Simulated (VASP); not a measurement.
# Se (P6_3/mmc) in VASP: notebook

The runs below take Se through single point, relaxation of cell and atoms, with r2SCAN.

Program: VASP 6.6.1. These are calculated values, not measurements. Logs are shortened: lines on timing, memory, paths and dates and some standing lists are left out, and cuts for length are marked.

### 1 The cell of the first run

It takes space group P6_3/mmc (No. 194, hexagonal). Conventional cell: a = 3.640 Å, b = 3.640 Å, c = 9.913 Å, α = 90.00°, β = 90.00°, γ = 120.00°. Within 2.8 Å of Se (site symmetry -6m2) lie 3 Se at 2.10 Å. Se (site symmetry -6m2) has 3 Se at 2.10 Å within 2.8 Å.

### 2 Single point, r2SCAN

Contents of POSCAR:

```
Se
1.0
    3.6397805508      0.0000000000      0.0000000000
   -1.8198902754      3.1521424212      0.0000000000
    0.0000000000      0.0000000000      9.9132234514
Se
4
Direct
    0.0000000000      0.0000000000      0.2500000000
    0.0000000000      0.0000000000      0.7500000000
    0.3333333333      0.6666666667      0.7500000000
    0.6666666667      0.3333333333      0.2500000000
```

Contents of INCAR.step1:

```
SYSTEM = Se
PREC = Accurate
ENCUT = 520
ISMEAR = 0
SIGMA = 0.1
LREAL = .FALSE.
LASPH = .TRUE.
NELM = 100
NBANDS = 20
GGA = PE
ALGO = Normal
EDIFF = 1E-4
LWAVE = .TRUE.
LCHARG = .FALSE.
```

Contents of INCAR.step2:

```
SYSTEM = Se
PREC = Accurate
ENCUT = 520
EDIFF = 1E-6
ISMEAR = 0
SIGMA = 0.1
LREAL = .FALSE.
LASPH = .TRUE.
NELM = 100
ALGO = Normal
ISIF = 2
LWAVE = .FALSE.
LCHARG = .FALSE.
METAGGA = R2SCAN
LMIXTAU = .TRUE.
NBANDS = 20
ISTART = 1
```

Contents of KPOINTS:

```
regular mesh
0
G
  6 6 2
  0 0 0
```

Potentials or basis: VASP PAW PBE potentials, release 64 (Se).

The run is started by

```
$ cat potpaw_PBE.64/Se/POTCAR > POTCAR
$ cp INCAR.step1 INCAR
$ mpirun -np 1 vasp_std > vasp.out
$ cp INCAR.step2 INCAR
$ mpirun -np 1 vasp_std > vasp.out
```

OUTCAR:

```text
SYSTEM = Se
   PREC = Accurate
   ENCUT = 520
   EDIFF = 1E-6
   ISMEAR = 0
   LREAL = .FALSE.
   LASPH = .TRUE.
   NELM = 100
   ISIF = 2
   METAGGA = R2SCAN
   ISTART = 1

 ion  position               nearest neighbor table
   1  0.000  0.000  0.250-   4 2.10   4 2.10   4 2.10
   2  0.000  0.000  0.750-   3 2.10   3 2.10   3 2.10
   3  0.333  0.667  0.750-   2 2.10   2 2.10   2 2.10
   4  0.667  0.333  0.250-   1 2.10   1 2.10   1 2.10

  LATTYP: Found a hexagonal cell.
 ALAT       =     3.6397805508
 C/A-ratio  =     2.7235772358

  Lattice vectors:

 A1 = (   3.6397805508,   0.0000000000,   0.0000000000)
 A2 = (  -1.8198902754,   3.1521424212,   0.0000000000)
 A3 = (   0.0000000000,   0.0000000000,   9.9132234514)

Analysis of symmetry for initial positions (statically):
=====================================================================
 Subroutine PRICEL returns:
 Original cell was already a primitive cell.

 Routine SETGRP: Setting up the symmetry group for a
 hexagonal supercell.

 Subroutine GETGRP returns: Found 24 space group operations
 (whereof 12 operations were pure point group operations)
 out of a pool of 24 trial point group operations.

The static configuration has the point symmetry D_3d.
 The point group associated with its full space group is D_6h.

Analysis of symmetry for dynamics (positions and initial velocities):
=====================================================================
 Subroutine PRICEL returns:
 Original cell was already a primitive cell.

 Routine SETGRP: Setting up the symmetry group for a
 hexagonal supercell.

 Subroutine GETGRP returns: Found 24 space group operations
 (whereof 12 operations were pure point group operations)
 out of a pool of 24 trial point group operations.

The dynamic configuration has the point symmetry D_3d.
 The point group associated with its full space group is D_6h.

 Subroutine INISYM returns: Found 24 space group operations
 (whereof 12 operations are pure point group operations),
 and found     1 'primitive' translations

----------------------------------------------------------------------------------------

                                     Primitive cell

  volume of cell :     113.7355

  direct lattice vectors                    reciprocal lattice vectors
     3.639780551  0.000000000  0.000000000     0.274741838  0.158622274  0.000000000
    -1.819890275  3.152142421  0.000000000     0.000000000  0.317244549  0.000000000
     0.000000000  0.000000000  9.913223451     0.000000000  0.000000000  0.100875362

  length of vectors
     3.639780551  3.639780551  9.913223451     0.317244549  0.317244549  0.100875362

  position of ions in fractional coordinates (direct lattice)
     0.000000000  0.000000000  0.250000000
     0.000000000  0.000000000  0.750000000
     0.333333333  0.666666667  0.750000000
     0.666666667  0.333333333  0.250000000

  ion indices of the primitive-cell ions
   primitive index   ion index
                 1           1
                 2           2
                 3           3
                 4           4

----------------------------------------------------------------------------------------

 KPOINTS: regular mesh

Automatic generation of k-mesh.
 Grid dimensions read from file:
 generate k-points for:    6    6    2

 Generating k-lattice:

  Cartesian coordinates                     Fractional coordinates (reciprocal lattice)
     0.045790306  0.026437046  0.000000000     0.166666667 -0.000000000  0.000000000
     0.000000000  0.052874091  0.000000000     0.000000000  0.166666667  0.000000000
     0.000000000  0.000000000  0.050437681     0.000000000  0.000000000  0.500000000

  Length of vectors
     0.052874091  0.052874091  0.050437681

  Shift w.r.t. Gamma in fractional coordinates (k-lattice)
     0.000000000  0.000000000  0.000000000

 Subroutine IBZKPT returns following result:
 ===========================================

 Found     14 irreducible k-points:

 Following reciprocal coordinates:
            Coordinates               Weight
  0.000000  0.000000  0.000000      1.000000
  0.166667 -0.000000  0.000000      6.000000
  0.333333  0.000000  0.000000      6.000000
  0.500000  0.000000  0.000000      3.000000
  0.166667  0.166667  0.000000      6.000000
  0.333333  0.166667  0.000000     12.000000
  0.333333  0.333333  0.000000      2.000000
  0.000000  0.000000  0.500000      1.000000
  0.166667 -0.000000  0.500000      6.000000
  0.333333  0.000000  0.500000      6.000000
  0.500000  0.000000  0.500000      3.000000
  0.166667  0.166667  0.500000      6.000000
  0.333333  0.166667  0.500000     12.000000
  0.333333  0.333333  0.500000      2.000000
   k-points           NKPTS =     14   k-points in BZ     NKDIM =     14   number of bands    NBANDS=     20
   number of dos      NEDOS =    301   number of ions     NIONS =      4
   total plane-waves  NPLWV =  62720
   dimension x,y,z NGX =    28 NGY =   28 NGZ =   80
   dimension x,y,z NGXF=    56 NGYF=   56 NGZF=  160
   ions per type =               4
   NGX,Y,Z   is equivalent  to a cutoff of  12.79, 12.79, 13.42 a.u.
   NGXF,Y,Z  is equivalent  to a cutoff of  25.58, 25.58, 26.83 a.u.
 SYSTEM =  Se
   PREC   = accura    normal or accurate (medium, high low for compatibility)
   ISTART =      1    job   : 0-new  1-cont  2-samecut
   ICHARG =      0    charge: 1-file 2-atom 10-const
   ISPIN  =      1    spin polarized calculation?
   LNONCOLLINEAR =      F non collinear calculations
   LSORBIT =      F    spin-orbit coupling
   LASPH  =      T    aspherical Exc in radial PAW
   ENCUT  =  520.0 eV  38.22 Ry    6.18 a.u.   6.77  6.77 18.43*2*pi/ulx,y,z
   NELM   =    100;   NELMIN=  2; NELMDL=  0     # of ELM steps
   EDIFF  = 0.1E-05   stopping-criterion for ELM
   LREAL  =      F    real-space projection
   EDIFFG = 0.1E-04   stopping-criterion for IOM
   NSW    =      0    number of steps for IOM
   IBRION =     -1    ionic relax: 0-MD 1-quasi-New 2-CG
   NFREE  =      0    steps in history (QN), initial steepest desc. (CG)
   ISIF   =      2    stress and relaxation
   ISYM   =      2    0-nonsym 1-usesym 2-fastsym
   POTIM  = 0.5000    time-step for ionic-motion
   TEBEG  =    0.0;   TEEND  =   0.0 temperature during run
   PSTRESS=    0.0 pullay stress
   NELECT =      24.0000    total number of electrons
   NUPDOWN=      -1.0000    fix difference up-down
   EMIN   =  10.00;   EMAX   =-10.00  energy-range for DOS
   EFERMI =   0.00;   METHOD = LEGACY
   ISMEAR =     0;   SIGMA  =   0.10  broadening in eV -4-tet -1-fermi 0-gaus
   EFERMI_NEDOS =   21; number of points for ismear=-14 and -15
   IALGO  =     38    algorithm
   IMIX   =      4    mixing-type and parameters
     AMIX     =   0.40;   BMIX     =  1.00
     AMIX_MAG =   1.60;   BMIX_MAG =  1.00
  volume/ion in A,a.u.               =      28.43       191.88
  Fermi-wavevector in a.u.,A,eV,Ry     =   0.974645  1.841813 12.924630  0.949934
  Thomas-Fermi vector in A             =   2.105122
   LORBIT       =      0    0 simple, 1 ext, 2 COOP (PROOUT), +10 PAW based schemes
   METAGGA = R2SCAN    functional components
   LHFCALC =     F    Hartree Fock is set to
   AEXX    =    0.0000 exact exchange contribution
   IVDW    =     0    specifies the selected vdW correction
   LEPSILON=     F    determine dielectric tensor
   LRPA    =     F    only Hartree local field effects (RPA)
 non-spin polarized calculation
 Gauss-broadening in eV      SIGMA  =   0.10
  energy-cutoff  :      520.00
  volume of cell :      113.74
 maximum number of plane-waves:      3078
 NGX is ok and might be reduce to    28
   NGX = 13   NGY = 13   NGZ = 37

 number of electron      23.9999998 magnetization

 Free energy of the ion-electron system (eV)
  ---------------------------------------------------
  ext. energy  EPLUGINS =         0.00000000
  ---------------------------------------------------
  free energy    TOTEN  =       -46.62789761 eV

  energy without entropy =      -46.60585552  energy(sigma->0) =      -46.61687657

 E-fermi :   3.3502     XC(G=0):  -8.3222

 val. band max:        3.2540291744   @ k =   0.1667  -0.0000   0.0000
 cond. band min:       3.3920519683   @ k =   0.1667   0.1667   0.0000
 fundamental gap:      0.1380227938
 Fermi energy:         3.3501902936

 k-point     1 :       0.0000    0.0000    0.0000
  band No.  band energies     occupation
      1     -17.5424      2.00000
      2     -17.5311      2.00000
      3      -4.3096      2.00000
      4      -4.3096      2.00000
      5      -4.3065      2.00000
      6      -4.3065      2.00000
[... 12 lines left out ...]
     19       9.5533      0.00000
     20      10.7610      0.00000

 k-point     2 :       0.1667   -0.0000    0.0000
  band No.  band energies     occupation
      1     -17.1670      2.00000
      2     -17.1559      2.00000
      3      -7.6010      2.00000
      4      -7.5946      2.00000
      5      -4.8293      2.00000
      6      -4.8232      2.00000
[... 12 lines left out ...]
     19       9.9474      0.00000
     20      11.8538      0.00000

 k-point     3 :       0.3333    0.0000    0.0000
  band No.  band energies     occupation
      1     -16.1006      2.00000
      2     -16.0905      2.00000
      3     -10.7695      2.00000
      4     -10.7621      2.00000
      5      -5.6149      2.00000
      6      -5.6072      2.00000
[... 12 lines left out ...]
     19      10.8051      0.00000
     20      10.8435      0.00000

 k-point     4 :       0.5000    0.0000    0.0000
  band No.  band energies     occupation
      1     -15.0582      2.00000
      2     -15.0528      2.00000
      3     -12.5282      2.00000
      4     -12.5251      2.00000
      5      -5.9339      2.00000
      6      -5.9259      2.00000
[... 199 lines left out ...]
 k-point    13 :       0.3333    0.1667    0.5000
  band No.  band energies     occupation
      1     -15.1409      2.00000
      2     -15.1409      2.00000
      3     -12.2404      2.00000
      4     -12.2404      2.00000
      5      -6.7515      2.00000
      6      -6.7515      2.00000
[... 12 lines left out ...]
     19      11.0362      0.00000
     20      11.0362      0.00000

 k-point    14 :       0.3333    0.3333    0.5000
  band No.  band energies     occupation
      1     -13.7567      2.00000
      2     -13.7567      2.00000
      3     -13.7554      2.00000
      4     -13.7554      2.00000
      5      -7.5099      2.00000
      6      -7.5099      2.00000
[... 12 lines left out ...]
     19      10.8176      0.00000
     20      10.8176      0.00000

------------------------ aborting loop because EDIFF is reached ----------------------------------------

  FORCE on cell =-STRESS in cart. coord.  units (eV):
  Direction    XX          YY          ZZ          XY          YZ          ZX
  --------------------------------------------------------------------------------------
  -------------------------------------------------------------------------------------
  Total       51.4299138     51.4299138     -0.4506221      0.0000000     -0.0000000      0.0000000
  in kB      724.4867569    724.4867569     -6.3478577      0.0000000     -0.0000000      0.0000000
  external PRESSURE =     480.8752187 kB  Pullay stress =       0.0000000 kB

 VOLUME and BASIS-vectors are now :
 -----------------------------------------------------------------------------
  energy-cutoff  :      520.00
  volume of cell :      113.74
      direct lattice vectors                 reciprocal lattice vectors
     3.639780551  0.000000000  0.000000000     0.274741838  0.158622274  0.000000000
    -1.819890275  3.152142421  0.000000000     0.000000000  0.317244549  0.000000000
     0.000000000  0.000000000  9.913223451     0.000000000  0.000000000  0.100875362

 POSITION                                       TOTAL-FORCE (eV/Angst)
 -----------------------------------------------------------------------------------
      0.00000      0.00000      2.47831        -0.000000     -0.000000      0.000000
      0.00000      0.00000      7.43492         0.000000     -0.000000     -0.000000
     -0.00000      2.10143      7.43492        -0.000000     -0.000000      0.000000
      1.81989      1.05071      2.47831         0.000000      0.000000      0.000000
 -----------------------------------------------------------------------------------
    total drift:                                0.000000     -0.000000     -0.000000

  FREE ENERGIE OF THE ION-ELECTRON SYSTEM (eV)
  ---------------------------------------------------
  free  energy   TOTEN  =       -46.6278976139 eV

  energy  without entropy=      -46.6058555222  energy(sigma->0) =      -46.61687657
```

It took 59 s on 1 thread of Intel Xeon 6975P-C (Granite Rapids), shared host; peak memory 0.24 GiB.

What came out:

* Free energy: -46.6279 eV
* Pressure: 48.1 GPa
* Band gap on the k mesh: zero (band 12 reaches 4.86 eV, above the bottom of band 13 at 2.88 eV)

Stress tensor (GPa, compression positive):
```
72.45  0.00  0.00
 0.00 72.45  0.00
 0.00  0.00 -0.63
```

Caveat: the PAW data sets were made with another functional, which shifts forces and pressure a little.

### 3 Relaxation of cell and atoms, r2SCAN

This run uses another cell than the first one, of 26.83 Å³/atom, 0.944 times its volume.

Contents of POSCAR:

```
Se
1.0
    4.2193493202      0.0000000000      0.0000000000
   -2.1096746601      3.6540636988      0.0000000000
    0.0000000000      0.0000000000      6.9619263783
Se
4
Direct
    0.3333333333      0.6666666667      0.4375000000
    0.6666666667      0.3333333333      0.9375000000
    0.6666666667      0.3333333333      0.5625000000
    0.3333333333      0.6666666667      0.0625000000
```

Contents of INCAR.step1:

```
PREC = Accurate
ENCUT = 600
ISMEAR = 0
SIGMA = 0.1
LREAL = F
LASPH = T
NELM = 100
GGA = PE
ALGO = Normal
EDIFF = 1E-4
LWAVE = T
LCHARG = F
```

Contents of INCAR.step2:

```
PREC = Accurate
ENCUT = 600
EDIFF = 1E-6
ISMEAR = 0
SIGMA = 0.1
LREAL = F
LASPH = T
NELM = 100
ALGO = Normal
ISIF = 3
LWAVE = F
LCHARG = F
METAGGA = R2SCAN
LMIXTAU = T
IBRION = 2
NSW = 90
EDIFFG = -0.04
ISTART = 1
```

Contents of KPOINTS:

```
Automatic mesh
0
Gamma
  6 6 4
```

Potentials or basis: VASP PAW PBE potentials, release 64 (Se).

The run is started by

```
$ cat potpaw_PBE.64/Se/POTCAR > POTCAR
$ cp INCAR.step1 INCAR
$ mpirun -np 1 vasp_std > vasp.out
$ cp INCAR.step2 INCAR
$ mpirun -np 1 vasp_std > vasp.out
```

Run time: 26 min. Hardware: 1 thread of AMD EPYC 9R45 (Zen 5), shared host; peak memory 0.26 GiB.

Results (log left out):

```yaml
Free_energy: -55.5712 eV
Relaxed_volume: 37.80 Å³/atom
Relaxed_cell: a = 4.279 Å, b = 4.279 Å, c = 9.538 Å, α = 90.00°, β = 90.00°, γ = 120.00°
Space_group_after_relaxing_to_0.05_Å: P6_3/mmc (No. 194)
Energy_gained_by_relaxing: 460.2 meV/atom
Ionic_steps: 19
Pressure_after_relaxing: 0.0 GPa
Largest_force_after_relaxing: 0.019 eV/Å
```

Forces on the atoms (eV/Å):
```
Se   0.000  0.000  0.019
Se   0.000  0.000  0.019
Se   0.000  0.000 -0.019
Se   0.000  0.000 -0.019
```

Step by step:
```csv
step,energy change (eV),largest force (eV/Å),pressure (GPa),volume (Å³)
1,0.0000,0.8515,8.66,107.34
2,-0.7597,1.4802,-1.69,131.41
3,-0.7645,1.4997,-2.13,133.36
4,-1.5484,0.8971,-2.26,139.49
5,-1.5478,0.9391,2.15,149.63
6,-1.7642,0.4191,-0.03,145.49
7,-1.7777,0.1910,-0.62,144.16
8,-1.8090,0.2430,0.55,140.58
9,-1.8096,0.2445,0.77,140.01
10,-1.8263,0.0498,0.45,141.63
11,-1.8263,0.0586,0.44,141.68
12,-1.8297,0.0677,-0.10,143.96
13,-1.8297,0.0675,-0.09,143.91
14,-1.8332,0.0084,-0.01,144.88
15,-1.8355,0.0866,0.12,146.45
16,-1.8384,0.0477,0.02,148.11
17,-1.8405,0.0302,-0.15,151.11
18,-1.8396,0.0012,0.30,151.40
19,-1.8409,0.0190,0.01,151.22
```

Final structure:
```
CELL_PARAMETERS angstrom
4.27869 0.00000 0.00000
-2.13935 3.70546 0.00000
0.00000 0.00000 9.53790
ATOMIC_POSITIONS crystal
Se 0.33333 0.66667 0.46456
Se 0.66667 0.33333 0.96456
Se 0.66667 0.33333 0.53544
Se 0.33333 0.66667 0.03544
```

Levels at points of the mesh, in eV from the Fermi level:
```
           k point  band 10  band 11  band 12  band 13  band 14  band 15
(0.00, 0.00, 0.00)    -3.30    -1.02    -0.15    -0.15    -0.05    -0.05
(0.50, 0.00, 0.00)    -2.17    -2.07    -1.62     2.09     2.22     2.46
(0.00, 0.00, 0.50)    -3.72    -0.45    -0.45    -0.10    -0.10    -0.10
(0.50, 0.00, 0.50)    -2.57    -1.80    -1.80     2.32     2.32     2.34
```

Caveat: the volume moved by over 15 % at a fixed basis, so the end points are rough; the bands computed are all filled at some k points, so no gap is given; the PAW data sets were made with another functional, which shifts forces and pressure a little.

The «fundamental gap» in VASP's log is the distance between the sampled levels on either side of the Fermi energy, which even a metal has on a finite mesh.

A closer look at the VASP input:

There is a warning in the output of one of the VASP runs behind these results (Se, r2SCAN, 6×6×4 mesh):

```
Your highest band is occupied at some k-points! Unless you are
performing a calculation for an insulator or semiconductor, without
unoccupied bands, you have included TOO FEW BANDS!! Please increase
the parameter NBANDS in file INCAR to ensure that the highest band
is unoccupied at all k-points. It is always recommended to include
a few unoccupied bands to accelerate the convergence of
molecular-dynamics runs (even for insulators or semiconductors),
since the presence of unoccupied bands improves wavefunction
prediction and helps to suppress 'band-crossings'.
```

With 16 bands the highest one wasn't always empty. A run without an empty band can't tell whether further states should be occupied, and if they should, its results are off.

The run was repeated with this line in the INCAR, and nothing else changed:

```
NBANDS = 23
```

The warning no longer appears.

|  | first run | second run |
| --- | --- | --- |
| energy per atom, σ → 0 (eV) | -13.8920 | -13.8918 |
| relaxed volume per atom (Å³) | 37.80 | 37.62 |
| relaxed length of the first cell vector (Å) | 4.279 | 4.282 |
| relaxed length of the third cell vector (Å) | 9.538 | 9.479 |

The relaxed cell differs a little between the runs, which may also reflect where each relaxation stopped.

Both runs used VASP 6.6.1, the later one in a build with local bug fixes that don't change this comparison. The second took 87 min on one core of an Intel Xeon Platinum 8375C, on a shared host.
